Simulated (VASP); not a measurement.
# Mo(100), as cut: electronic structure, part 3 of 3

Wanted: what it costs to take an electron out of Mo(100), held as cut.

VASP 6.6.1; PBE; plane waves and PAW (Mo).

So far. Step 4 (The slab in a field, field 0.05): Energy at zero smearing: -72.25919 eV.

## 5. The slab in a field, field 0.1

INCAR reads:

```
SYSTEM = Mo
PREC = Normal
ENCUT = 300
EDIFF = 1E-06
NELM = 120
ISMEAR = -1
SIGMA = 0.1
LREAL = .FALSE.
ALGO = Fast
GGA = PE
NBANDS = 28
LASPH = .TRUE.
LORBIT = 11
LWAVE = .FALSE.
LCHARG = .FALSE.
KPAR = 2
IDIPOL = 3
LDIPOL = .TRUE.
DIPOL = 0.5 0.5 0.5
EFIELD = 0.1
LVHAR = .TRUE.
```

POSCAR reads:

```
Mo
1.0
    3.1500000000      0.0000000000      0.0000000000
    0.0000000000      3.1500000000      0.0000000000
    0.0000000000      0.0000000000     27.4500000000
Mo
7
Direct
    0.0000000000      0.0000000000      0.3278688525
    0.5000000000      0.5000000000      0.3852459016
    0.0000000000      0.0000000000      0.4426229508
    0.5000000000      0.5000000000      0.5000000000
    0.0000000000      0.0000000000      0.5573770492
    0.5000000000      0.5000000000      0.6147540984
    0.0000000000      0.0000000000      0.6721311475
```

KPOINTS reads:

```
Automatic mesh
0
Gamma
16 16 1
0 0 0
```

The projector-augmented-wave data sets are Mo (PBE family, release 64).

On the command line:

```bash
$ mpirun -np 2 vasp_std
```

Log:

```text
[... set-up lines as in an earlier step ...]
 entering main loop
       N       E                     dE             d eps       ncg     rms          rms(c)
DAV:   1     0.155965359097E+03    0.15597E+03   -0.12278E+04  2536   0.773E+02
DAV:   2    -0.593204289524E+02   -0.21529E+03   -0.20553E+03  3408   0.200E+02
DAV:   3    -0.785204707451E+02   -0.19200E+02   -0.18381E+02  3464   0.585E+01
DAV:   4    -0.800350754327E+02   -0.15146E+01   -0.14633E+01  4200   0.143E+01
[...]
RMM:  73    -0.722945565804E+02   -0.19025E-04   -0.18866E-04  1381   0.832E-03    0.609E-02
RMM:  74    -0.722945781369E+02   -0.21556E-04   -0.21544E-04   954   0.787E-03    0.610E-02
RMM:  75    -0.722945956265E+02   -0.17490E-04   -0.16341E-04   879   0.767E-03    0.613E-02
WARNING in EDDRMM: call to ZHEGV failed, returncode =   6  3     28
RMM:  76    -0.722946138059E+02   -0.18179E-04   -0.18472E-04  1381   0.796E-03    0.612E-02
RMM:  77    -0.722946312486E+02   -0.17443E-04   -0.14996E-04   813   0.751E-03    0.617E-02
RMM:  78    -0.722946485149E+02   -0.17266E-04   -0.15778E-04   897   0.755E-03    0.621E-02
RMM:  79    -0.722946657361E+02   -0.17221E-04   -0.13005E-04  1690   0.833E-03    0.632E-02
[...]
RMM:  86    -0.722947290144E+02   -0.43107E-05   -0.56488E-05  2052   0.931E-03    0.657E-02
RMM:  87    -0.722947344552E+02   -0.54408E-05   -0.54421E-05  1597   0.807E-03    0.655E-02
RMM:  88    -0.722947405609E+02   -0.61057E-05   -0.53120E-05  1190   0.733E-03    0.654E-02
WARNING in EDDRMM: call to ZHEGV failed, returncode =   8  4     26
RMM:  89    -0.722947446913E+02   -0.41305E-05   -0.39301E-05  1005   0.707E-03    0.653E-02
RMM:  90    -0.722947490705E+02   -0.43792E-05   -0.42978E-05   925   0.693E-03    0.652E-02
RMM:  91    -0.722947963764E+02   -0.47306E-04   -0.14175E-04  2889   0.137E-02    0.719E-02
RMM:  92    -0.722947947069E+02    0.16695E-05    0.31711E-05  1907   0.973E-03    0.726E-02
[...]
RMM: 118    -0.722950278040E+02   -0.17038E-04   -0.13514E-04  2369   0.956E-03    0.106E-01
RMM: 119    -0.722950315547E+02   -0.37507E-05   -0.51666E-05  2134   0.857E-03    0.108E-01
RMM: 120    -0.722950066662E+02    0.24889E-04   -0.87442E-05  2409   0.105E-02
 -----------------------------------------------------------------------------
|                                                                             |
|           W    W    AA    RRRRR   N    N  II  N    N   GGGG   !!!           |
|           W    W   A  A   R    R  NN   N  II  NN   N  G    G  !!!           |
|           W    W  A    A  R    R  N N  N  II  N N  N  G       !!!           |
|           W WW W  AAAAAA  RRRRR   N  N N  II  N  N N  G  GGG   !            |
|           WW  WW  A    A  R   R   N   NN  II  N   NN  G    G                |
|           W    W  A    A  R    R  N    N  II  N    N   GGGG   !!!           |
|                                                                             |
|     The electronic self-consistency was not achieved in the given           |
|     number of steps (NELM). The forces and other quantities evaluated       |
|     might not be reliable so examine the results carefully. If you find     |
|     spurious results, we suggest increasing NELM, if you were close to      |
|     convergence or switching to a different ALGO or adjusting the           |
|     density mixing parameters otherwise.                                    |
|                                                                             |
 -----------------------------------------------------------------------------

   1 F= -.72295007E+02 E0= -.72178612E+02  d E =-.232789E+00
```

Wall time 7 min (2 MPI ranks of Intel Xeon Platinum 8488C (Sapphire Rapids), shared host); peak memory 0.47 GiB.

OUTCAR, selected parts (step 5):

```text
 dipolmoment           0.000000      0.000000      0.076338 electrons x Angstroem

 k-point     1 :       0.0000    0.0000    0.0000
  band No.  band energies     occupation
    ...
     19      -0.3704      1.99919
     20      -0.1828      1.99471
     21       0.2610      1.63352
     22       0.2610      1.63351
     23       0.3191      1.42749
     24       0.6832      0.12273
     25       0.7746      0.05113
     26       1.2638      0.00039
     27       1.2674      0.00038
     28       1.7174      0.00000

  Total       -7.9369057     -7.9369057     -5.9116213      0.0000000      0.0000000      0.0000000
  in kB      -46.6872556    -46.6872556    -34.7739265      0.0000000      0.0000000      0.0000000
  external PRESSURE =     -42.7161459 kB  Pullay stress =       0.0000000 kB

 POSITION                                       TOTAL-FORCE (eV/Angst)
 -----------------------------------------------------------------------------------
      0.00000      0.00000      9.00000         0.000000     -0.000000      1.514504
      1.57500      1.57500     10.57500         0.000000      0.000000     -1.277484
      0.00000      0.00000     12.15000         0.000000     -0.000000     -0.197014
      1.57500      1.57500     13.72500         0.000000     -0.000000     -0.026496
      0.00000      0.00000     15.30000        -0.000000     -0.000000      0.229817
      1.57500      1.57500     16.87500         0.000000      0.000000      1.234900
      0.00000      0.00000     18.45000        -0.000000     -0.000000     -1.478227
 -----------------------------------------------------------------------------------
    total drift:                                0.000000     -0.000000     -0.074590

  FREE ENERGIE OF THE ION-ELECTRON SYSTEM (eV)
  ---------------------------------------------------
  free  energy   TOTEN  =       -72.2950066662 eV

  energy  without entropy=      -72.0622172868  energy(sigma->0) =      -72.17861198

 vacuum level on the upper side and lower side of the slab         3.744         5.003

[... 8 parts as in an earlier step ...]

[... 11 further parts left out ...]
[key lines of the parts left out:]
E-fermi :   0.4105
```

The electronic loop did not meet EDIFF within NELM cycles, so this run is left out of the comparison.

## 6. Putting the energies together

This step: slab, PBE; plane waves and PAW (VASP 6.6.1).

Derived from the runs above.

Numbers from this step:

* polarisability per area of the slab or monolayer: 1.100 Å

VASP counts both for electrons: a positive EFIELD is a field along -c, and a positive dipole, in electrons times A, points along -c. Field, by row:

```csv
EFIELD (eV/Å),dipole along z (e Å),energy change (eV)
-0.05,-0.03796,-9.91e-4
0,0,0
0.05,0.03786,-9.88e-4
```

The polarisability is the slope of the dipole against the field, as a volume for each unit of area.

## 7. Slab, other settings

This step: PBE; plane waves and PAW (Mo) (VASP 6.6.1).

The run is repeated with some settings moved, to see what they change.

INCAR: that of step 5 with these lines changed.

```diff
@@ -19,3 +19,4 @@
 DIPOL = 0.5 0.5 0.5
-EFIELD = 0.1
 LVHAR = .TRUE.
+LVACPOTAV = .TRUE.
+NELECT = 41.5
```

POSCAR is that of step 5.

KPOINTS reads:

```
Automatic mesh
0
Gamma
8 8 1
0 0 0
```

On the command line:

```bash
$ mpirun -np 2 vasp_std
```

Log:

```text
[banner, memory and clock lines left out]
running    2 mpi-ranks, on    1 nodes
[...]
|                                                                             |
|     EEEEEEE  RRRRRR   RRRRRR   OOOOOOO  RRRRRR      ###     ###     ###     |
|     E        R     R  R     R  O     O  R     R     ###     ###     ###     |
|     E        R     R  R     R  O     O  R     R     ###     ###     ###     |
|     EEEEE    RRRRRR   RRRRRR   O     O  RRRRRR       #       #       #      |
|     E        R   R    R   R    O     O  R   R                               |
|     E        R    R   R    R   O     O  R    R      ###     ###     ###     |
|     EEEEEEE  R     R  R     R  OOOOOOO  R     R     ###     ###     ###     |
|                                                                             |
|     LDIPOL = .TRUE. must be selected only for cubic supercells, since       |
|     the quadrupole corrections are currently only implemented for this      |
|     specific geometry.                                                      |
|     Please change your box, or set LDIPOL=.FALSE.                           |
|                                                                             |
|       ---->  I REFUSE TO CONTINUE WITH THIS SICK JOB ... BYE!!! <----       |
|                                                                             |

1
1
```

The job ended after 2.8 s (2 MPI ranks).

Other runs of this cell carry LDIPOL without an error; here NELECT leaves a net charge, and the program allows the two together in cubic cells alone.

VASP stopped before it finished a first electronic cycle.

VASP's message: “LDIPOL = .TRUE. must be selected only for cubic supercells, since the quadrupole corrections are currently only implemented for this”. No number of this run is used.

Settings moved from the usual: k-mesh = 8×8×1 and NELECT = 41.5.

NELECT differs from the neutral count, so the cell is charged against a uniform background: another system, not a numerical setting.

## 8. Results

```yaml
work_function_of_the_slab: 3.97 eV
polarisability_per_area_of_the_slab_or_monolayer: 1.10 Å
```

In words: The work function is 3.97 eV at both faces. No atom was relaxed. The cell in the plane was kept as given and was not relaxed here.

## Going back to the run that failed

The run in a field in step 5 didn't reach self-consistency in the 120 steps that NELM allowed. Late in its longest cycle it stood at:

```text
RMM: 118    -0.722950278040E+02   -0.17038E-04   -0.13514E-04  2369   0.956E-03    0.106E-01
RMM: 119    -0.722950315547E+02   -0.37507E-05   -0.51666E-05  2134   0.857E-03    0.108E-01
RMM: 120    -0.722950066662E+02    0.24889E-04   -0.87442E-05  2409   0.105E-02
```

VASP says so:

```text
 -----------------------------------------------------------------------------
|                                                                             |
|           W    W    AA    RRRRR   N    N  II  N    N   GGGG   !!!           |
|           W    W   A  A   R    R  NN   N  II  NN   N  G    G  !!!           |
|           W    W  A    A  R    R  N N  N  II  N N  N  G       !!!           |
|           W WW W  AAAAAA  RRRRR   N  N N  II  N  N N  G  GGG   !            |
|           WW  WW  A    A  R   R   N   NN  II  N   NN  G    G                |
|           W    W  A    A  R    R  N    N  II  N    N   GGGG   !!!           |
|                                                                             |
|     The electronic self-consistency was not achieved in the given           |
|     number of steps (NELM). The forces and other quantities evaluated       |
|     might not be reliable so examine the results carefully. If you find     |
|     spurious results, we suggest increasing NELM, if you were close to      |
|     convergence or switching to a different ALGO or adjusting the           |
|     density mixing parameters otherwise.                                    |
|                                                                             |
 -----------------------------------------------------------------------------
```

The new tries, beside the failed run:

| run | outcome | wall time |
| --- | --- | --- |
| first run | not converged after 120 cycles | 7 min |
| the same settings | not converged after 120 cycles | 2.7 min |
| Davidson's method in place of the faster RMM-DIIS and more electronic steps | converged after 44 cycles | 68 s |

The first run was on 2 MPI ranks of Intel Xeon Platinum 8488C (Sapphire Rapids), shared host. The new runs used another build of VASP 6.6.1, on 4 MPI ranks of AMD EPYC (Zen 3) in a virtual machine, shared host. The input that worked differs from the first in these lines:

```diff
-NELM = 120
+NELM = 400
-ALGO = Fast
+ALGO = Normal
-KPAR = 2
+KPAR = 4
```

KPAR shares the k points among the ranks. Started by `mpirun -np 4 vasp_std`, it ends with:

```text
DAV:  42    -0.723800319783E+02   -0.28333E-05   -0.13124E-06  1956   0.422E-03    0.590E-03
DAV:  43    -0.723800331716E+02   -0.11933E-05   -0.57983E-07  1704   0.321E-03    0.497E-03
DAV:  44    -0.723800335370E+02   -0.36544E-06   -0.12748E-06  1708   0.530E-03
   1 F= -.72380034E+02 E0= -.72262044E+02  d E =-.235978E+00
```

Among its results: energy -72.2620 eV; no gap.

[Lines on the potential files, build, host, timing and source positions are cut from VASP's logs without a mark.]

[Logs are printed without paths, hosts, clocks, repeated set-up lines and the standing remarks that a program may print on its own settings, such as how far it seeks lower states.]

[Hosts, paths, dates, database ids (printed as entryN), source tags and the programs' standing remarks are cut or masked in the printed files.]

[In band tables of VASP the shares of atoms and orbitals are scaled to a sum of 1 inside the atoms' spheres.]

[Runs that stopped without an error message from VASP are left out.]
